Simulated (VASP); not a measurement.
Runs of VASP 6.6.1 on SbW2. The structure is cubic, space group Fm-3m (No. 225). Conventional cell: a = 6.266 Å, b = 6.266 Å, c = 6.266 Å, α = 90.00°, β = 90.00°, γ = 90.00°. Sb (site symmetry m-3m) is surrounded by 8 W at 2.71 Å. Around W (site symmetry -43m) lie 4 Sb at 2.71 Å. The cell comes from a database or a generator and needn't be the stable form of this composition.

```csv
task,level,potentials or basis,cell,k mesh,cutoff (eV),smearing,potential folders,pressure (GPa),V0 (Å³/atom)
relaxation of cell and atoms,LDA,"VASP PAW LDA potentials, recommended",relaxed,7 × 7 × 7,600,fermi-dirac 0.05 eV,"Sb Sb, W W_sv",0.0,(b)
relaxation of cell and atoms,RPBE,"VASP PAW PBE potentials, recommended",relaxed,7 × 7 × 7,600,fermi-dirac 0.05 eV,"Sb Sb, W W_sv",0.0,(a)
relaxation of cell and atoms,PW91,"VASP PAW PBE potentials, recommended",relaxed,7 × 7 × 7,600,fermi-dirac 0.05 eV,"Sb Sb, W W_sv",0.0,20.63
relaxation of cell and atoms,optB88-vdW,"VASP PAW PBE potentials, recommended",relaxed,7 × 7 × 7,600,fermi-dirac 0.05 eV,"Sb Sb, W W_sv",0.0,20.59
band structure,r2SCAN,"VASP PAW PBE potentials, recommended",as given,5 × 5 × 5,520,fermi-dirac 0.05 eV,"Sb Sb, W W_sv",-1.9,-
single point,PBE,"VASP PAW PBE potentials, recommended",as given,7 × 7 × 7,520,tetrahedron,"Sb Sb, W W_sv",0.2,-
```

Alike in all rows: no spin polarisation.

**Question.** Estimate the missing entries.

**Answer.** (a) 20.83; (b) 19.58.

Caveats: the bands computed are all filled at some k points, so no gap is given (some runs); the PAW data sets were made with another functional, which shifts forces and pressure a little (some runs).

Wall times with 3 atoms in the input: PBE single point, 15 s; RPBE cell relaxation, 45 s; PW91 cell relaxation, 46 s; LDA cell relaxation, 56 s; optB88-vdW cell relaxation, 3 min; r2SCAN band structure, 6.5 min. They ran on one MPI rank of Intel Xeon 6975P-C (Granite Rapids) or Intel Xeon Platinum 8559C (Emerald Rapids). Launch command: `mpirun -np 1 vasp_std > vasp.out`. The times give a sense of scale, and aren't a controlled comparison. The hosts were shared, so the times are rough.

A second look at the settings:

The output of some of the VASP runs behind these results holds a warning:

```
Your highest band is occupied at some k-points! Unless you are
performing a calculation for an insulator or semiconductor, without
unoccupied bands, you have included TOO FEW BANDS!! Please increase
the parameter NBANDS in file INCAR to ensure that the highest band
is unoccupied at all k-points. It is always recommended to include
a few unoccupied bands to accelerate the convergence of
molecular-dynamics runs (even for insulators or semiconductors),
since the presence of unoccupied bands improves wavefunction
prediction and helps to suppress 'band-crossings'.
```

With so few bands the highest one wasn't always empty. A run without an empty band can't tell whether further states should be occupied, and if they should, its results are off.

Each run in the table below was done again with the change shown and all else as before. The warning no longer appears. No other runs are compared here.

| run | change | quantity | first run | second run |
| --- | --- | --- | --- | --- |
| SbW2, LDA, 7×7×7 mesh | NBANDS default → 28 | relaxed volume per atom (Å³) | 19.58 | 19.59 |
| SbW2, PW91, 7×7×7 mesh | NBANDS default → 28 | relaxed volume per atom (Å³) | 20.63 | 20.63 |
| SbW2, RPBE, 7×7×7 mesh | NBANDS default → 28 | relaxed volume per atom (Å³) | 20.83 | 20.83 |
| SbW2, optB88-vdW, 7×7×7 mesh | NBANDS default → 28 | relaxed volume per atom (Å³) | 20.59 | 20.59 |

The values in the table hardly move, which could only be known by checking.

All runs used VASP 6.6.1, the later ones in a build with local bug fixes. The second runs took 46 s to 14 min each on one core of an Intel Xeon, on a shared host.
